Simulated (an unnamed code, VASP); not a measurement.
# TiTe2: VASP beside the unnamed code

Aim: how closely do two programs agree when they are given the same cell, functional and k mesh? The cell is taken from a series of runs on this material, whose earlier steps may have relaxed, scaled, displaced or heated it; both programs get it as it stands.

Program: the unnamed code. Level of theory: plane waves, with VASP 6.6.1 beside it; PBE. Results are calculated unless marked as measured.

## 1. The starting structure

The cell holds 3 atoms: 1 Ti and 2 Te. Cell: a = 3.754 Å, b = 3.754 Å, c = 30.424 Å, α = 90.0°, β = 90.0°, γ = 120.0°. Vacuum lies along c.

## 2. VASP: zone-centre phonons, PBE

Second derivatives magnify differences that forces hide, and they need a tight electronic threshold.

Lines of VASP's logs that name or quote its potential files are left out.

Input file INCAR:

```
SYSTEM = TiTe2
PREC = Accurate
ENCUT = 500
EDIFF = 1E-08
NELM = 120
ISMEAR = 1
SIGMA = 0.2
LREAL = .FALSE.
ALGO = Normal
GGA = PE
NBANDS = 18
LASPH = .TRUE.
LORBIT = 11
LWAVE = .FALSE.
LCHARG = .FALSE.
ISIF = 2
LDIPOL = .TRUE.
IDIPOL = 3
DIPOL = 0.5 0.5 0.329
LVHAR = .TRUE.
IBRION = 8
GGA_COMPAT = .FALSE.
NELMDL = -8
KPAR = 2
```

Input file POSCAR:

```
TiTe2
1.0
    3.7539879042      0.0000000000      0.0000000000
   -1.8769939521      3.2510488906      0.0000000000
    0.0000000000      0.0000000000     30.4240000000
Ti Te
1 2
Direct
    0.0000000000      0.0000000000      0.3286878780
    0.3333333333      0.6666666667      0.3859427272
    0.6666666667      0.3333333333      0.2714330288
```

Input file KPOINTS:

```
Automatic mesh
0
Gamma
12 12 1
0 0 0
```

The projector-augmented-wave data sets are Ti_sv and Te (PBE family, release 64).

Command:

```
> mpirun -np 2 vasp_std
```

Numbers of over 12 decimals in the logs are rounded to 6 here.

The program printed:

```text
[banner, memory and clock lines left out]
running    2 mpi-ranks, on    1 nodes
 distrk:  each k-point on    1 cores,    2 groups
 distr:  one band on    1 cores,    1 groups

 POSCAR found type information on POSCAR TiTe
 POSCAR found :  2 types and       3 ions
 LDA part: xc-table for (Slater+PW92), standard interpolation
 POSCAR, INCAR and KPOINTS ok, starting setup
 FFT: planning ... GRIDC
 FFT: planning ... GRID_SOFT
 FFT: planning ... GRID
 WAVECAR not read
 entering main loop
       N       E                     dE             d eps       ncg     rms          rms(c)
DAV:   1     0.145529721228E+03    0.14553E+03   -0.99882E+03   836   0.944E+02
DAV:   2     0.104035236406E+01   -0.14449E+03   -0.14157E+03   922   0.219E+02
DAV:   3    -0.174365767912E+02   -0.18477E+02   -0.18293E+02  1254   0.699E+01
DAV:   4    -0.184490094804E+02   -0.10124E+01   -0.10079E+01   960   0.164E+01
DAV:   5    -0.185487954801E+02   -0.99786E-01   -0.99726E-01  1068   0.397E+00
DAV:   6    -0.185496267617E+02   -0.83128E-03   -0.83106E-03  1006   0.486E-01
DAV:   7    -0.185496502094E+02   -0.23448E-04   -0.23446E-04  1054   0.710E-02
DAV:   8    -0.185496503831E+02   -0.17371E-06   -0.17359E-06   998   0.714E-03    0.120E+01
DAV:   9    -0.186491679534E+02   -0.99518E-01   -0.39976E+01   788   0.400E+01    0.162E+01
DAV:  10    -0.166897195873E+02    0.19594E+01   -0.44740E+01   862   0.381E+01    0.642E+00
DAV:  11    -0.162851337640E+02    0.40459E+00   -0.14276E+00   766   0.830E+00    0.276E+00
DAV:  12    -0.162045967611E+02    0.80537E-01   -0.10555E+00   934   0.669E+00    0.159E+00
DAV:  13    -0.161962134023E+02    0.83834E-02   -0.31007E-01   842   0.423E+00    0.915E-01
DAV:  14    -0.161875306400E+02    0.86828E-02   -0.79590E-02   788   0.211E+00    0.301E-01
[...]
DAV:  26    -0.161869597599E+02   -0.36077E-05   -0.24166E-07   824   0.287E-03    0.114E-03
DAV:  27    -0.161869617382E+02   -0.19783E-05   -0.31575E-08   684   0.692E-04    0.910E-04
DAV:  28    -0.161869622090E+02   -0.47082E-06   -0.34729E-09   686   0.283E-04    0.667E-04
DAV:  29    -0.161869627458E+02   -0.53679E-06   -0.58266E-09   650   0.348E-04    0.152E-04
DAV:  30    -0.161869628992E+02   -0.15337E-06   -0.14433E-09   630   0.244E-04    0.170E-04
DAV:  31    -0.161869629214E+02   -0.22234E-07    0.52759E-10   490   0.963E-05    0.342E-05
DAV:  32    -0.161869629475E+02   -0.26077E-07    0.47831E-10   534   0.602E-05    0.275E-05
DAV:  33    -0.161869629495E+02   -0.20036E-08    0.69593E-10   438   0.459E-05
   1 F= -.16186963E+02 E0= -.16188304E+02  d E =0.402407E-02
 Linear response reoptimize wavefunctions to high precision
DAV:   1    -0.161869629531E+02   -0.35930E-08    0.70580E-10   514   0.296E-05
DAV:   2    -0.161869629530E+02    0.56389E-10    0.71806E-10   440   0.105E-05
 Linear response DOF=           4
 Linear response progress:
  Degree of freedom:   1/  4
       N       E                     dE             d eps       ncg     rms          rms(c)
RMM:   1    -0.746802492962E+00   -0.74680E+00    0.10880E+01  1569   0.135E+02
RMM:   2    -0.702827470658E+00    0.43975E-01   -0.44533E-01  2656   0.510E+00    0.206E-01
RMM:   3    -0.699700364384E+00    0.31271E-02   -0.23808E-02  3059   0.111E+00    0.105E-01
RMM:   4    -0.700030695204E+00   -0.33033E-03   -0.15389E-02  3607   0.484E-01    0.378E-02
RMM:   5    -0.701410444873E+00   -0.13797E-02   -0.97302E-04  3673   0.162E-01    0.171E-02
RMM:   6    -0.701894131448E+00   -0.48369E-03   -0.28629E-04  3583   0.761E-02    0.155E-02
RMM:   7    -0.701947126356E+00   -0.52995E-04   -0.60169E-05  3573   0.391E-02    0.237E-03
RMM:   8    -0.701925052407E+00    0.22074E-04   -0.19252E-05  3989   0.183E-02    0.102E-03
RMM:   9    -0.701948616243E+00   -0.23564E-04   -0.56230E-06  3980   0.921E-03    0.413E-04
RMM:  10    -0.701953816574E+00   -0.52003E-05   -0.41768E-06  4086   0.500E-03    0.233E-04
RMM:  11    -0.701964493558E+00   -0.10677E-04   -0.24801E-06  3896   0.322E-03    0.132E-04
RMM:  12    -0.701961643028E+00    0.28505E-05   -0.12676E-06  4009   0.205E-03    0.574E-05
RMM:  13    -0.701961892516E+00   -0.24949E-06   -0.94116E-07  4136   0.144E-03    0.707E-05
RMM:  14    -0.701960252427E+00    0.16401E-05   -0.68935E-07  3993   0.108E-03    0.156E-04
RMM:  15    -0.701960692215E+00   -0.43979E-06   -0.69965E-07  3900   0.849E-04    0.130E-04
RMM:  16    -0.701960953464E+00   -0.26125E-06   -0.11862E-06  4100   0.680E-04    0.134E-04
RMM:  17    -0.701961040883E+00   -0.87420E-07    0.19858E-07  4125   0.560E-04    0.138E-04
 first order change of Fermi-energy  -0.85301E-03
 force on displaced ion       1 direction 1 :  -3.591   0.000   0.000
 Linear response progress:
  Degree of freedom:   2/  4
       N       E                     dE             d eps       ncg     rms          rms(c)
RMM:   1    -0.744037732018E+00   -0.74404E+00    0.22470E+01   696   0.140E+02
RMM:   2    -0.744561715340E+00   -0.52398E-03   -0.42348E-01  1185   0.408E+00    0.419E-01
RMM:   3    -0.716106300183E+00    0.28455E-01   -0.77040E-02  1291   0.132E+00    0.288E-01
RMM:   4    -0.710928657750E+00    0.51776E-02   -0.16252E-02  1299   0.540E-01    0.971E-02
RMM:   5    -0.711292072574E+00   -0.36341E-03   -0.17950E-03  1388   0.209E-01    0.493E-02
RMM:   6    -0.711524780472E+00   -0.23271E-03   -0.53384E-04  1538   0.975E-02    0.440E-02
RMM:   7    -0.712201218491E+00   -0.67644E-03   -0.17584E-04  1381   0.619E-02    0.252E-02
RMM:   8    -0.712184234245E+00    0.16984E-04   -0.88460E-05  1518   0.370E-02    0.851E-03
RMM:   9    -0.712188432501E+00   -0.41983E-05   -0.48380E-05  1527   0.213E-02    0.505E-03
RMM:  10    -0.712285691532E+00   -0.97259E-04   -0.37524E-05  1396   0.178E-02    0.173E-03
RMM:  11    -0.712320184214E+00   -0.34493E-04   -0.23214E-05  1503   0.114E-02    0.185E-03
RMM:  12    -0.712369477270E+00   -0.49293E-04   -0.22261E-05  1431   0.981E-03    0.809E-04
RMM:  13    -0.712383459743E+00   -0.13982E-04   -0.18205E-05  1526   0.766E-03    0.506E-04
RMM:  14    -0.712387942240E+00   -0.44825E-05   -0.15329E-05  1481   0.650E-03    0.315E-04
[...]
RMM:  22    -0.712376731532E+00    0.41446E-06   -0.46956E-06  1538   0.232E-03    0.255E-04
RMM:  23    -0.712376776807E+00   -0.45276E-07   -0.41415E-06  1500   0.211E-03    0.286E-04
RMM:  24    -0.712376891426E+00   -0.11462E-06   -0.36288E-06  1487   0.194E-03    0.311E-04
RMM:  25    -0.712377028934E+00   -0.13751E-06   -0.33761E-06  1483   0.180E-03    0.401E-04
RMM:  26    -0.712377116054E+00   -0.87121E-07   -0.28064E-06  1471   0.165E-03    0.463E-04
RMM:  27    -0.712377143949E+00   -0.27895E-07   -0.25400E-06  1412   0.153E-03    0.481E-04
RMM:  28    -0.712377174670E+00   -0.30721E-07   -0.22849E-06  1435   0.142E-03    0.487E-04
RMM:  29    -0.712377217214E+00   -0.42544E-07   -0.20335E-06  1626   0.130E-03    0.513E-04
 first order change of Fermi-energy   0.79417E-01
 force on displaced ion       1 direction 3 :   0.000   0.000 -26.342
 Linear response progress:
  Degree of freedom:   3/  4
       N       E                     dE             d eps       ncg     rms          rms(c)
RMM:   1    -0.422809260508E-01   -0.42281E-01    0.14694E-02  6394   0.106E+00
RMM:   2    -0.409961657575E-01    0.12848E-02   -0.39992E-03  5507   0.334E-01    0.724E-02
RMM:   3    -0.411781206606E-01   -0.18195E-03   -0.72872E-04  6125   0.124E-01    0.398E-02
RMM:   4    -0.412530357685E-01   -0.74915E-04   -0.14390E-04  6708   0.504E-02    0.311E-02
RMM:   5    -0.413880302987E-01   -0.13499E-03   -0.40475E-05  5932   0.340E-02    0.441E-03
RMM:   6    -0.413820896720E-01    0.59406E-05   -0.11653E-05  6508   0.140E-02    0.323E-03
RMM:   7    -0.413801459818E-01    0.19437E-05   -0.33600E-06  6326   0.747E-03    0.218E-03
RMM:   8    -0.413784733456E-01    0.16726E-05   -0.86724E-07  6223   0.412E-03    0.419E-04
RMM:   9    -0.413789105728E-01   -0.43723E-06   -0.14540E-06  7049   0.198E-03    0.214E-04
RMM:  10    -0.413789592170E-01   -0.48644E-07    0.82643E-07  7155   0.901E-04    0.109E-04
RMM:  11    -0.413790178431E-01   -0.58626E-07   -0.31342E-07  7009   0.480E-04    0.424E-05
RMM:  12    -0.413789592716E-01    0.58572E-07    0.41179E-07  7158   0.267E-04    0.153E-05
RMM:  13    -0.413789774382E-01   -0.18167E-07   -0.19803E-07  7140   0.144E-04    0.113E-05
RMM:  14    -0.413789859625E-01   -0.85243E-08    0.12623E-07  7053   0.831E-05    0.247E-06
RMM:  15    -0.413789848080E-01    0.11545E-08   -0.54384E-08  7164   0.468E-05    0.203E-06
 first order change of Fermi-energy   0.32347E-03
 force on displaced ion       2 direction 1 :  -2.897  -0.001   0.000
 Linear response progress:
  Degree of freedom:   4/  4
       N       E                     dE             d eps       ncg     rms          rms(c)
RMM:   1    -0.106788903009E+00   -0.10679E+00   -0.65780E-02  1447   0.221E+00
RMM:   2    -0.801295164019E-01    0.26659E-01   -0.24095E-02  1438   0.553E-01    0.269E-01
RMM:   3    -0.754426348106E-01    0.46869E-02   -0.16472E-02  1399   0.463E-01    0.166E-01
RMM:   4    -0.740037709019E-01    0.14389E-02   -0.19871E-03  1324   0.281E-01    0.851E-02
RMM:   5    -0.739501045705E-01    0.53666E-04   -0.51728E-04  1344   0.156E-01    0.607E-02
RMM:   6    -0.740070213718E-01   -0.56917E-04   -0.17660E-04  1435   0.799E-02    0.368E-02
RMM:   7    -0.741295388075E-01   -0.12252E-03   -0.66177E-05  1599   0.420E-02    0.112E-02
RMM:   8    -0.741976158413E-01   -0.68077E-04   -0.20260E-05  1623   0.206E-02    0.434E-03
RMM:   9    -0.742659383308E-01   -0.68322E-04   -0.91301E-06  1563   0.112E-02    0.129E-03
RMM:  10    -0.742797999051E-01   -0.13862E-04   -0.28686E-06  1667   0.552E-03    0.137E-03
RMM:  11    -0.742996730827E-01   -0.19873E-04   -0.26425E-06  1559   0.309E-03    0.788E-04
RMM:  12    -0.743147268443E-01   -0.15054E-04   -0.26720E-06  1483   0.242E-03    0.304E-04
RMM:  13    -0.743209351245E-01   -0.62083E-05   -0.26640E-06  1579   0.134E-03    0.203E-04
RMM:  14    -0.743229752703E-01   -0.20401E-05   -0.16935E-06  1522   0.101E-03    0.948E-05
[...]
RMM:  21    -0.743193747437E-01    0.54150E-07   -0.90676E-08  1675   0.331E-05    0.280E-06
RMM:  22    -0.743194132023E-01   -0.38459E-07   -0.72293E-08  1731   0.212E-05    0.246E-06
RMM:  23    -0.743194526765E-01   -0.39474E-07   -0.55864E-08  1690   0.155E-05    0.104E-06
RMM:  24    -0.743195259205E-01   -0.73244E-07   -0.31964E-08  1620   0.125E-05    0.885E-07
RMM:  25    -0.743195441685E-01   -0.18248E-07   -0.34999E-08  1553   0.984E-06    0.462E-07
RMM:  26    -0.743195865648E-01   -0.42396E-07   -0.58097E-09  1477   0.938E-06    0.879E-07
RMM:  27    -0.743195981436E-01   -0.11579E-07   -0.61122E-09  1240   0.830E-06    0.421E-07
RMM:  28    -0.743195980511E-01    0.92459E-10   -0.38362E-08  1108   0.796E-06    0.124E-07
 first order change of Fermi-energy   0.31263E+00
 force on displaced ion       2 direction 3 :   0.000   0.000  -2.720
 Linear response finished
```

Parts of OUTCAR (step 2):

```text
ion  position               nearest neighbor table
   1  0.000  0.000  0.329-   3 2.78   2 2.78   3 2.78   2 2.78   3 2.78   2 2.78
   2  0.333  0.667  0.386-   1 2.78   1 2.78   1 2.78
   3  0.667  0.333  0.271-   1 2.78   1 2.78   1 2.78

  LATTYP: Found a hexagonal cell.
 ALAT       =     3.7539879042
 C/A-ratio  =     8.1044480633

 Subroutine GETGRP returns: Found 12 space group operations
 (whereof  6 operations were pure point group operations)

The static configuration has the point symmetry C_3v.
 The point group associated with its full space group is D_3d.

 Found     19 irreducible k-points:

   k-points           NKPTS =     19   k-points in BZ     NKDIM =     19   number of bands    NBANDS=     18

   dimension x,y,z NGX =    28 NGY =   28 NGZ =  224
   dimension x,y,z NGXF=    56 NGYF=   56 NGZF=  448

   ENCUT  =  500.0 eV  36.75 Ry    6.06 a.u.   6.84  6.84 55.47*2*pi/ulx,y,z

   NELECT =      24.0000    total number of electrons

 k-points in reciprocal lattice and weights: Automatic mesh
   0.00000000  0.00000000  0.00000000       0.007
   0.08333333  0.00000000  0.00000000       0.042
   0.16666667  0.00000000  0.00000000       0.042
   0.25000000 -0.00000000  0.00000000       0.042
   0.33333333  0.00000000  0.00000000       0.042
   0.41666667 -0.00000000  0.00000000       0.042
   0.50000000 -0.00000000  0.00000000       0.021
   0.08333333  0.08333333  0.00000000       0.042
   0.16666667  0.08333333  0.00000000       0.083
[...]
0.33333333  0.25000000  0.00000000       0.083
   0.33333333  0.33333333  0.00000000       0.014

 dipolmoment           0.000000      0.000000     -0.000000 electrons x Angstroem

 average (electrostatic) potential at core
       1 -83.9388       2 -96.3702       3 -96.3702

  Total       -0.0074727     -0.0074727      0.0189196      0.0000000      0.0000000      0.0000000
  in kB       -0.0322446     -0.0322446      0.0816375      0.0000000      0.0000000      0.0000000
  external PRESSURE =       0.0057161 kB  Pullay stress =       0.0000000 kB

  energy-cutoff  :      500.00
  volume of cell :      371.31
      direct lattice vectors                 reciprocal lattice vectors
     3.753987904  0.000000000  0.000000000     0.266383384  0.153796518  0.000000000
    -1.876993952  3.251048891  0.000000000     0.000000000  0.307593036  0.000000000
     0.000000000  0.000000000 30.424000000     0.000000000  0.000000000  0.032868788

 POSITION                                       TOTAL-FORCE (eV/Angst)
 -----------------------------------------------------------------------------------
      0.00000      0.00000     10.00000         0.000000      0.000000      0.000000
     -0.00000      2.16737     11.74192         0.000000      0.000000      0.009182
      1.87699      1.08368      8.25808        -0.000000      0.000000     -0.009182
 -----------------------------------------------------------------------------------
    total drift:                                0.000000      0.000000     -0.000064

 Eigenvectors and eigenvalues of the dynamical matrix
 ----------------------------------------------------

   1 f  =   11.747228 THz    73.810013 2PiTHz  391.845364 cm-1    48.582611 meV
             X         Y         Z           dx          dy          dz
      0.000000  0.000000 10.000000     0.000000   -0.000000    0.987925
     -0.000000  2.167366 11.741922     0.000000   -0.000000   -0.109555
      1.876994  1.083683  8.258078    -0.000000    0.000000   -0.109555

   2 f  =    4.665131 THz    29.311882 2PiTHz  155.612017 cm-1    19.293423 meV
             X         Y         Z           dx          dy          dz
      0.000000  0.000000 10.000000     0.000005    0.917791   -0.000000
     -0.000000  2.167366 11.741922    -0.000001   -0.280766   -0.000000
      1.876994  1.083683  8.258078    -0.000001   -0.280766    0.000000

   3 f  =    4.665131 THz    29.311882 2PiTHz  155.612017 cm-1    19.293423 meV
             X         Y         Z           dx          dy          dz
      0.000000  0.000000 10.000000    -0.917791    0.000005    0.000000
     -0.000000  2.167366 11.741922     0.280766   -0.000001    0.000000
      1.876994  1.083683  8.258078     0.280766   -0.000001   -0.000000

   4 f  =    4.015413 THz    25.229586 2PiTHz  133.939773 cm-1    16.606408 meV
             X         Y         Z           dx          dy          dz
      0.000000  0.000000 10.000000     0.000000    0.000000    0.000000
     -0.000000  2.167366 11.741922    -0.000000   -0.000000    0.707107
      1.876994  1.083683  8.258078     0.000000    0.000000   -0.707107

   5 f  =    2.768984 THz    17.398043 2PiTHz   92.363380 cm-1    11.451594 meV
             X         Y         Z           dx          dy          dz
      0.000000  0.000000 10.000000     0.000000    0.000000   -0.000000
     -0.000000  2.167366 11.741922    -0.000005    0.707107   -0.000000
      1.876994  1.083683  8.258078     0.000005   -0.707107   -0.000000

   6 f  =    2.768984 THz    17.398043 2PiTHz   92.363380 cm-1    11.451594 meV
             X         Y         Z           dx          dy          dz
      0.000000  0.000000 10.000000    -0.000000   -0.000000    0.000000
     -0.000000  2.167366 11.741922    -0.707107   -0.000005   -0.000000
      1.876994  1.083683  8.258078     0.707107    0.000005    0.000000

   7 f/i=    0.002039 THz     0.012811 2PiTHz    0.068014 cm-1     0.008433 meV
             X         Y         Z           dx          dy          dz
      0.000000  0.000000 10.000000    -0.338845   -0.206986   -0.000000
     -0.000000  2.167366 11.741922    -0.553822   -0.338307   -0.000000
      1.876994  1.083683  8.258078    -0.553822   -0.338307   -0.000000

   8 f/i=    0.002039 THz     0.012811 2PiTHz    0.068014 cm-1     0.008433 meV
             X         Y         Z           dx          dy          dz
      0.000000  0.000000 10.000000    -0.206986    0.338845    0.000000
     -0.000000  2.167366 11.741922    -0.338307    0.553822    0.000000
      1.876994  1.083683  8.258078    -0.338307    0.553822    0.000000

   9 f/i=    3.039519 THz    19.097860 2PiTHz  101.387435 cm-1    12.570434 meV
             X         Y         Z           dx          dy          dz
      0.000000  0.000000 10.000000    -0.000000   -0.000000    0.154935
     -0.000000  2.167366 11.741922    -0.000000   -0.000000    0.698568
      1.876994  1.083683  8.258078    -0.000000   -0.000000    0.698568

 ELASTIC MODULI CONTR FROM IONIC RELAXATION (kBar)
 Direction    XX          YY          ZZ          XY          YZ          ZX
 --------------------------------------------------------------------------------
 XX         -64.4579    -45.5421   -112.1878      0.0000     32.3953     -0.0000
 YY         -45.5421    -64.4579   -112.1878     -0.0000    -32.3953      0.0000
 ZZ        -112.1878   -112.1878   -228.8384     -0.0000      0.0000      0.0000
 XY           0.0000     -0.0000     -0.0000     -9.4579     -0.0000     27.2971
 YZ          32.3953    -32.3953      0.0000     -0.0000   -110.9606      0.0000
 ZX          -0.0000      0.0000      0.0000     27.2971      0.0000    -78.7841
 --------------------------------------------------------------------------------

 vacuum level on the upper side and lower side of the slab         2.510         2.510
```

This run has no spin polarisation, so a moment on Ti, if there is one, isn't seen. Energies printed during the response cycles are not total energies of the cell.

## A fault in the set-up: the dipole correction in a response run

The input of VASP's phonon run in step 2 combines linear response (IBRION = 8) with the dipole correction (LDIPOL). VASP doesn't warn of that, but in this version the combination can spoil the modes that move atoms along the normal. The modes show it: a free slab can be moved in any direction at no cost, so three of them must be zero, yet only two lie within 10 cm⁻¹ of zero.

The rerun leaves the dipole correction out. Changes to INCAR:

```diff
-LDIPOL = .TRUE.
-IDIPOL = 3
-DIPOL = 0.5 0.5 0.329
-LVHAR = .TRUE.
-KPAR = 2
+KPAR = 8
```

KPAR shares the k points among the ranks. The runs of the test:

| run | LDIPOL |
| --- | --- |
| first run | on |
| rerun | off |
| finite displacements | on |

The modes in cm⁻¹, with imaginary ones negative and each column sorted, so that a row need not be the same vibration throughout:

| no. | first run | rerun | finite displacements |
| --- | --- | --- | --- |
| 1 | -101.4 | -0.1 | -0.1 |
| 2 | -0.1 | -0.1 | -0.1 |
| 3 | -0.1 | -0.1 | 0.0 |
| 4 | 92.4 | 92.4 | 92.3 |
| 5 | 92.4 | 92.4 | 92.3 |
| 6 | 133.9 | 133.9 | 134.0 |
| 7 | 155.6 | 155.3 | 155.2 |
| 8 | 155.6 | 155.3 | 155.2 |
| 9 | 391.8 | 261.8 | 261.8 |

Finite displacements (IBRION = 6) are an independent check, and do work with the dipole correction. Row by row, the rerun and that check differ by at most 0.1 cm⁻¹. The first run was on 2 MPI ranks of AMD EPYC 9R45 (Zen 5), shared host. The new runs used another build of VASP 6.6.1, on 8 MPI ranks of AMD EPYC (Zen 3) in a virtual machine, shared host.

Row by row, the first run and the rerun differ most at no. 1 (-101.4 against -0.1 cm⁻¹) and no. 9 (391.8 against 261.8 cm⁻¹). The new values replace the first ones. The other numbers above are still those of the first settings.

[end of part 1 of 2]

[Lines on the potential files, build, host, timing and source positions are cut from VASP's logs without a mark.]

[Logs are printed without paths, hosts, clocks, repeated set-up lines and the standing remarks that a program may print on its own settings, such as how far it seeks lower states.]

[Hosts, paths, dates, database ids (printed as entryN), source tags and the programs' standing remarks are cut or masked in the printed files.]

[VASP runs that did not converge can be left out without a line of their own.]
